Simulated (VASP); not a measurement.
# ZrS (Fm-3m) in VASP: a series of runs

The runs below take ZrS through vibrations by perturbation theory, with PBEsol.

Program: VASP 6.6.1. These are calculated values, not measurements. Logs are shortened: lines on timing, memory, paths and dates and some standing lists are left out, and cuts for length are marked.

### 1 The cell of the first run

It takes space group Fm-3m (No. 225, cubic). The conventional cell has a = 4.953 Å, b = 4.953 Å, c = 4.953 Å, α = 90.00°, β = 90.00°, γ = 90.00°. Within 3.3 Å of Zr (site symmetry m-3m) lie 6 S at 2.48 Å. Within 3.3 Å of S (site symmetry m-3m) lie 6 Zr at 2.48 Å.

### 2 Vibrations by perturbation theory, PBEsol

The input, INCAR:

```
SYSTEM = ZrS
PREC = Accurate
ENCUT = 520
EDIFF = 1E-8
ISMEAR = -1
SIGMA = 0.15
LREAL = .False.
LASPH = .True.
NELM = 100
ALGO = Normal
ISIF = 2
LWAVE = .False.
LCHARG = .True.
GGA = PS
NBANDS = 16
IBRION = 8
NSW = 1
```

The input, KPOINTS:

```
regular mesh
0
Gamma
  14 14 14
  0 0 0
```

The input, POSCAR:

```
ZrS
1.0
    0.0000000000      2.4763919402      2.4763919402
    2.4763919402      0.0000000000      2.4763919402
    2.4763919402      2.4763919402      0.0000000000
Zr S
1 1
Direct
    0.0000000000      0.0000000000      0.0000000000
    0.5000000000      0.5000000000      0.5000000000
```

Potentials or basis: VASP PAW PBE potentials, release 64 (Zr_sv, S).

Started as:

```console
$ cat potpaw_PBE.64/Zr_sv/POTCAR potpaw_PBE.64/S/POTCAR > POTCAR
$ mpirun -np 1 vasp_std > vasp.out
```

OUTCAR:

```text
SYSTEM = ZrS
   PREC = Accurate
   ENCUT = 520
   EDIFF = 1E-8
   ISMEAR = -1
   LREAL = .False.
   LASPH = .True.
   NELM = 100
   ISIF = 2
   GGA = PS
   IBRION = 8
   NSW = 1

 ion  position               nearest neighbor table
   1  0.000  0.000  0.000-   2 2.48   2 2.48   2 2.48   2 2.48   2 2.48   2 2.48
   2  0.500  0.500  0.500-   1 2.48   1 2.48   1 2.48   1 2.48   1 2.48   1 2.48

  LATTYP: Found a face centered cubic cell.
 ALAT       =     4.9527838804

  Lattice vectors:

 A1 = (   0.0000000000,   2.4763919402,   2.4763919402)
 A2 = (   2.4763919402,   0.0000000000,   2.4763919402)
 A3 = (   2.4763919402,   2.4763919402,   0.0000000000)

Analysis of symmetry for initial positions (statically):
=====================================================================
 Subroutine PRICEL returns:
 Original cell was already a primitive cell.

 Routine SETGRP: Setting up the symmetry group for a
 face centered cubic supercell.

 Subroutine GETGRP returns: Found 48 space group operations
 (whereof 48 operations were pure point group operations)
 out of a pool of 48 trial point group operations.

The static configuration has the point symmetry O_h .

Analysis of symmetry for dynamics (positions and initial velocities):
=====================================================================
 Subroutine PRICEL returns:
 Original cell was already a primitive cell.

 Routine SETGRP: Setting up the symmetry group for a
 face centered cubic supercell.

 Subroutine GETGRP returns: Found 48 space group operations
 (whereof 48 operations were pure point group operations)
 out of a pool of 48 trial point group operations.

The dynamic configuration has the point symmetry O_h .

 Subroutine INISYM returns: Found 48 space group operations
 (whereof 48 operations are pure point group operations),
 and found     1 'primitive' translations

----------------------------------------------------------------------------------------

[... 616 lines left out ...]

 VOLUME and BASIS-vectors are now :
 -----------------------------------------------------------------------------
  energy-cutoff  :      520.00
  volume of cell :       30.37
      direct lattice vectors                 reciprocal lattice vectors
     0.000000000  2.476391940  2.476391940    -0.201906650  0.201906650  0.201906650
     2.476391940  0.000000000  2.476391940     0.201906650 -0.201906650  0.201906650
     2.476391940  2.476391940  0.000000000     0.201906650  0.201906650 -0.201906650

 POSITION                                       TOTAL-FORCE (eV/Angst)
 -----------------------------------------------------------------------------------
      0.00000      0.00000      0.00000        -0.000000     -0.000000     -0.000000
      2.47639      2.47639      2.47639         0.000000      0.000000      0.000000
 -----------------------------------------------------------------------------------
    total drift:                                0.000000      0.000000      0.000000

  FREE ENERGIE OF THE ION-ELECTRON SYSTEM (eV)
  ---------------------------------------------------
  free  energy   TOTEN  =       -16.2598462831 eV

  energy  without entropy=      -16.1784388125  energy(sigma->0) =      -16.21914255

[... ionic steps 2 to 3 ...]

--------------------------------------- Ionic step        4  -------------------------------------------

------------------------ aborting loop because EDIFF is reached ----------------------------------------

[... ionic steps 5 to 6 ...]

--------------------------------------- Ionic step        7  -------------------------------------------

 Free energy of the ion-electron system (eV)
  ---------------------------------------------------
  ---------------------------------------------------
  free energy    TOTEN  =        -0.10588643 eV

  energy without entropy =       -0.10588643

------------------------ aborting loop because EDIFF is reached ----------------------------------------

 INTERNAL STRAIN TENSOR  FOR ION    2  DIRECTION 1   (eV/Angst):
 -----------------------------------------------------------------------------
    -0.00864 -0.00000  0.00000
    -0.00000  0.00375 -0.00000
     0.00000 -0.00000  0.00375

 INTERNAL STRAIN TENSOR FOR ION    2 for displacements in x,y,z  (eV/Angst):
          X           Y           Z          XY          YZ          ZX
  --------------------------------------------------------------------------------
  x     0.00000     0.00000     0.00000     0.00000     0.00000     0.00000
  y     0.00000     0.00000     0.00000     0.00000     0.00000     0.00000
  z     0.00000     0.00000     0.00000     0.00000     0.00000     0.00000

 SECOND DERIVATIVES (NOT SYMMETRIZED)
 ------------------------------------
               1X          1Y          1Z          2X          2Y          2Z
  1X   -11.176947    0.000000    0.000000   11.176947    0.000000    0.000000
  1Y     0.000000  -11.176947    0.000000    0.000000   11.176947    0.000000
  1Z     0.000000    0.000000  -11.176947    0.000000    0.000000   11.176947
  2X    11.171482    0.000000    0.000000  -11.171482    0.000000    0.000000
  2Y     0.000000   11.171482    0.000000    0.000000  -11.171482    0.000000
  2Z     0.000000    0.000000   11.171482    0.000000    0.000000  -11.171482

 Eigenvectors and eigenvalues of the dynamical matrix
 ----------------------------------------------------

   1 f  =   10.728048 THz    67.406316 2PiTHz  357.849177 cm-1    44.367623 meV
             X         Y         Z           dx          dy          dz
      0.000000  0.000000  0.000000     0.000000    0.510079    0.000000
      2.476392  2.476392  2.476392     0.000000   -0.860128    0.000000
[... 21 lines left out ...]
   6 f/i=    0.001151 THz     0.007233 2PiTHz    0.038396 cm-1     0.004761 meV
             X         Y         Z           dx          dy          dz
      0.000000  0.000000  0.000000     0.000000    0.000000    0.860128
      2.476392  2.476392  2.476392     0.000000    0.000000    0.510079

--------------------------------------------------------------------------------------------------------

 ELASTIC MODULI CONTR FROM IONIC RELAXATION (kBar)
 Direction    XX          YY          ZZ          XY          YZ          ZX
 --------------------------------------------------------------------------------
 XX           0.0000      0.0000      0.0000      0.0000      0.0000      0.0000
 YY           0.0000      0.0000      0.0000      0.0000      0.0000      0.0000
 ZZ           0.0000      0.0000      0.0000      0.0000      0.0000      0.0000
 XY           0.0000      0.0000      0.0000      0.0000      0.0000      0.0000
 YZ           0.0000      0.0000      0.0000      0.0000      0.0000      0.0000
 ZX           0.0000      0.0000      0.0000      0.0000      0.0000      0.0000
 --------------------------------------------------------------------------------
```

OSZICAR:

```text
N       E                     dE             d eps       ncg     rms          rms(c)
DAV:   1     0.125322416574E+03    0.12532E+03   -0.98078E+03  3328   0.112E+03
DAV:   2    -0.119668471047E+02   -0.13729E+03   -0.13209E+03  4376   0.291E+02
DAV:   3    -0.169834370984E+02   -0.50166E+01   -0.49815E+01  5056   0.495E+01
DAV:   4    -0.170706076514E+02   -0.87171E-01   -0.87144E-01  4208   0.583E+00
[... 53 lines left out ...]
RMM:  11    -0.105886450247E+00   -0.36998E-06    0.17166E-06 18139   0.257E-04    0.100E-04
RMM:  12    -0.105886432163E+00    0.18083E-07   -0.51778E-08 18784   0.130E-04    0.160E-05
RMM:  13    -0.105886454862E+00   -0.22698E-07    0.29066E-07 18431   0.666E-05    0.103E-05
RMM:  14    -0.105886436042E+00    0.18820E-07    0.45204E-08 18034   0.388E-05    0.105E-05
RMM:  15    -0.105886428923E+00    0.71186E-08    0.33608E-08 17654   0.248E-05    0.179E-06
 Linear response finished
```

stdout:

```text
POSCAR found type information on POSCAR ZrS
 POSCAR found :  2 types and       2 ions
 scaLAPACK will be used
 -----------------------------------------------------------------------------
|                                                                             |
|                                                                             |
|     You enforced a specific xc type in the INCAR file but a different [...] |
|     I HOPE YOU KNOW WHAT YOU ARE DOING!                                     |
|                                                                             |
 -----------------------------------------------------------------------------

 LDA part: xc-table for (Slater+PW92), standard interpolation
 POSCAR, INCAR and KPOINTS ok, starting setup
 FFT: planning ... GRIDC
 FFT: planning ... GRID_SOFT
 FFT: planning ... GRID
 WAVECAR not read
 entering main loop
 Linear response reoptimize wavefunctions to high precision
 Linear response DOF=           2
 Linear response progress:
 first order change of Fermi-energy  -0.21859E-03
 force on displaced ion       1 direction 1 : -11.177   0.000   0.000
 Linear response progress:
 first order change of Fermi-energy   0.40767E-03
 force on displaced ion       2 direction 1 : -11.171   0.000   0.000
 Linear response finished
```

Wall time 8.5 min (1 thread of Intel Xeon Platinum 8375C at 2.90GHz (Ice Lake), shared host); peak memory 0.4 GiB.

What came out:

```yaml
Highest_phonon_frequency_at_Γ_LO-TO_splitting_left_out: 358 cm⁻¹
```

Phonon frequencies in cm⁻¹ (negative: imaginary):
```tsv
q point	frequencies
(0.000, 0.000, 0.000)	0 0 0 358 358 358
```

Caveat: the cell stands under pressure or tension, which shifts response properties; the PAW data sets were made with another functional, which shifts forces and pressure a little.

### 3 Vibrations by perturbation theory, PBEsol

This run uses another cell than the first one, of 16.44 Å³/atom.

The input, INCAR:

```
SYSTEM = ZrS
ALGO = Normal
EDIFF = 1E-8
ENCUT = 520
GGA = PS
IBRION = 8
ISIF = 2
ISMEAR = -1
LASPH = .TRUE.
LCHARG = .FALSE.
LREAL = .FALSE.
LWAVE = .FALSE.
NELM = 80
NSW = 1
PREC = Accurate
SIGMA = 0.15
```

The input, KPOINTS:

```
k-points
0
G
  14 14 14
  0 0 0
```

The input, POSCAR:

```
ZrS
1.0
    0.0000000000      2.5428045662      2.5428045662
    2.5428045662      0.0000000000      2.5428045662
    2.5428045662      2.5428045662      0.0000000000
Zr S
1 1
Direct
    0.0000000000      0.0000000000      0.0000000000
    0.5000000000      0.5000000000      0.5000000000
```

Potentials or basis: VASP PAW PBE potentials, release 64 (Zr_sv, S).

Started as:

```console
$ cat potpaw_PBE.64/Zr_sv/POTCAR potpaw_PBE.64/S/POTCAR > POTCAR
$ mpirun -np 1 vasp_std > vasp.out
```

OUTCAR:

```text
SYSTEM = ZrS
   EDIFF = 1E-8
   ENCUT = 520
   GGA = PS
   IBRION = 8
   ISIF = 2
   ISMEAR = -1
   LASPH = .TRUE.
   LREAL = .FALSE.
   NELM = 80
   NSW = 1
   PREC = Accurate

 ion  position               nearest neighbor table
   1  0.000  0.000  0.000-   2 2.54   2 2.54   2 2.54   2 2.54   2 2.54   2 2.54
   2  0.500  0.500  0.500-   1 2.54   1 2.54   1 2.54   1 2.54   1 2.54   1 2.54

  LATTYP: Found a face centered cubic cell.
 ALAT       =     5.0856091324

  Lattice vectors:

 A1 = (   0.0000000000,   2.5428045662,   2.5428045662)
 A2 = (   2.5428045662,   0.0000000000,   2.5428045662)
 A3 = (   2.5428045662,   2.5428045662,   0.0000000000)

Analysis of symmetry for initial positions (statically):
=====================================================================
 Subroutine PRICEL returns:
[... 614 lines left out ...]
------------------------ aborting loop because EDIFF is reached ----------------------------------------

 INTERNAL STRAIN TENSOR  FOR ION    2  DIRECTION 1   (eV/Angst):
 -----------------------------------------------------------------------------
     0.06051  0.00000 -0.00000
     0.00000 -0.03040 -0.00000
     0.00000 -0.00000 -0.03040

 INTERNAL STRAIN TENSOR FOR ION    2 for displacements in x,y,z  (eV/Angst):
          X           Y           Z          XY          YZ          ZX
  --------------------------------------------------------------------------------
  x     0.00000     0.00000     0.00000     0.00000     0.00000     0.00000
  y     0.00000     0.00000     0.00000     0.00000     0.00000     0.00000
  z     0.00000     0.00000     0.00000     0.00000     0.00000     0.00000

 SECOND DERIVATIVES (NOT SYMMETRIZED)
 ------------------------------------
               1X          1Y          1Z          2X          2Y          2Z
  1X    -7.892044    0.000000    0.000000    7.892044    0.000000    0.000000
  1Y     0.000000   -7.892044    0.000000    0.000000    7.892044    0.000000
  1Z     0.000000    0.000000   -7.892044    0.000000    0.000000    7.892044
  2X     7.806820    0.000000    0.000000   -7.806820    0.000000    0.000000
  2Y     0.000000    7.806820    0.000000    0.000000   -7.806820    0.000000
  2Z     0.000000    0.000000    7.806820    0.000000    0.000000   -7.806820

 Eigenvectors and eigenvalues of the dynamical matrix
 ----------------------------------------------------

   1 f  =    8.980317 THz    56.424999 2PiTHz  299.551147 cm-1    37.139592 meV
             X         Y         Z           dx          dy          dz
      0.000000  0.000000  0.000000    -0.512039    0.000000    0.000000
      2.542805  2.542805  2.542805     0.858962    0.000000    0.000000
[... 21 lines left out ...]
   6 f/i=    0.021442 THz     0.134723 2PiTHz    0.715221 cm-1     0.088676 meV
             X         Y         Z           dx          dy          dz
      0.000000  0.000000  0.000000     0.000000    0.000000    0.858962
      2.542805  2.542805  2.542805     0.000000    0.000000    0.512039

--------------------------------------------------------------------------------------------------------

 ELASTIC MODULI CONTR FROM IONIC RELAXATION (kBar)
 Direction    XX          YY          ZZ          XY          YZ          ZX
 --------------------------------------------------------------------------------
 XX           0.0000      0.0000      0.0000      0.0000      0.0000      0.0000
 YY           0.0000      0.0000      0.0000      0.0000      0.0000      0.0000
 ZZ           0.0000      0.0000      0.0000      0.0000      0.0000      0.0000
 XY           0.0000      0.0000      0.0000      0.0000      0.0000      0.0000
 YZ           0.0000      0.0000      0.0000      0.0000      0.0000      0.0000
 ZX           0.0000      0.0000      0.0000      0.0000      0.0000      0.0000
 --------------------------------------------------------------------------------
```

OSZICAR:

```text
N       E                     dE             d eps       ncg     rms          rms(c)
DAV:   1     0.132885937551E+03    0.13289E+03   -0.99009E+03  2704   0.137E+03
DAV:   2    -0.105505750821E+02   -0.14344E+03   -0.13859E+03  3232   0.332E+02
DAV:   3    -0.171478561055E+02   -0.65973E+01   -0.65067E+01  4192   0.646E+01
[... 54 lines left out ...]
RMM:  19    -0.105944450820E+00   -0.23294E-08   -0.40547E-07 11364   0.171E-05    0.737E-07
RMM:  20    -0.105944448670E+00    0.21503E-08   -0.27868E-07 10339   0.132E-05    0.434E-07
RMM:  21    -0.105944450490E+00   -0.18201E-08   -0.21056E-07  9416   0.107E-05    0.620E-07
RMM:  22    -0.105944448788E+00    0.17015E-08   -0.15085E-07  9341   0.900E-06    0.105E-06
RMM:  23    -0.105944447460E+00    0.13286E-08   -0.11449E-07  8894   0.778E-06    0.272E-07
RMM:  24    -0.105944447513E+00   -0.52989E-10   -0.83747E-08  7311   0.675E-06    0.254E-07
 Linear response finished
```

stdout:

```text
POSCAR found type information on POSCAR ZrS
 POSCAR found :  2 types and       2 ions
 scaLAPACK will be used
 -----------------------------------------------------------------------------
|                                                                             |
|                                                                             |
|     You enforced a specific xc type in the INCAR file but a different [...] |
[... 32 lines left out ...]
 Linear response reoptimize wavefunctions to high precision
 Linear response DOF=           2
 Linear response progress:
 first order change of Fermi-energy  -0.19284E-03
 force on displaced ion       1 direction 1 :  -7.892   0.000   0.000
 Linear response progress:
 first order change of Fermi-energy   0.44327E-03
 force on displaced ion       2 direction 1 :  -7.807   0.000   0.000
 Linear response finished
```

Run time: 5.9 min. Hardware: 1 thread of Intel Xeon Platinum 8375C at 2.90GHz (Ice Lake), shared host; peak memory 0.37 GiB.

What came out:

```yaml
Highest_phonon_frequency_at_Γ_LO-TO_splitting_left_out: 300 cm⁻¹
```

Phonon frequencies in cm⁻¹ (negative: imaginary):
```csv
q point,frequencies
"(0.000, 0.000, 0.000)",-1 -1 -1 300 300 300
```

Caveat: the cell stands under pressure or tension, which shifts response properties; the PAW data sets were made with another functional, which shifts forces and pressure a little.

[end of part 1 of 2]

A closer look at the VASP input:

There is a warning in the output of one of the VASP runs behind these results (ZrS, PBEsol, 14×14×14 mesh):

```
Your highest band is occupied at some k-points! Unless you are
performing a calculation for an insulator or semiconductor, without
unoccupied bands, you have included TOO FEW BANDS!! Please increase
the parameter NBANDS in file INCAR to ensure that the highest band
is unoccupied at all k-points. It is always recommended to include
a few unoccupied bands to accelerate the convergence of
molecular-dynamics runs (even for insulators or semiconductors),
since the presence of unoccupied bands improves wavefunction
prediction and helps to suppress 'band-crossings'.
```

With 13 bands the highest one wasn't always empty. A run without an empty band can't tell whether further states should be occupied, and if they should, its results are off.

So the calculation was run again with this line in the INCAR, and nothing else changed:

```
NBANDS = 19
```

The warning no longer appears.

|  | first run | second run |
| --- | --- | --- |
| lowest mode of the calculated cell (cm⁻¹) | -1 | 0 |
| highest mode of the calculated cell (cm⁻¹) | 300 | 299 |

A negative frequency stands for an imaginary one. Here the changes are small in absolute terms, which could only be known by checking.

Both runs used VASP 6.6.1, the later one in a build with local bug fixes. The second took 6.4 min on one core of an Intel Xeon Platinum 8259CL, on a shared host.
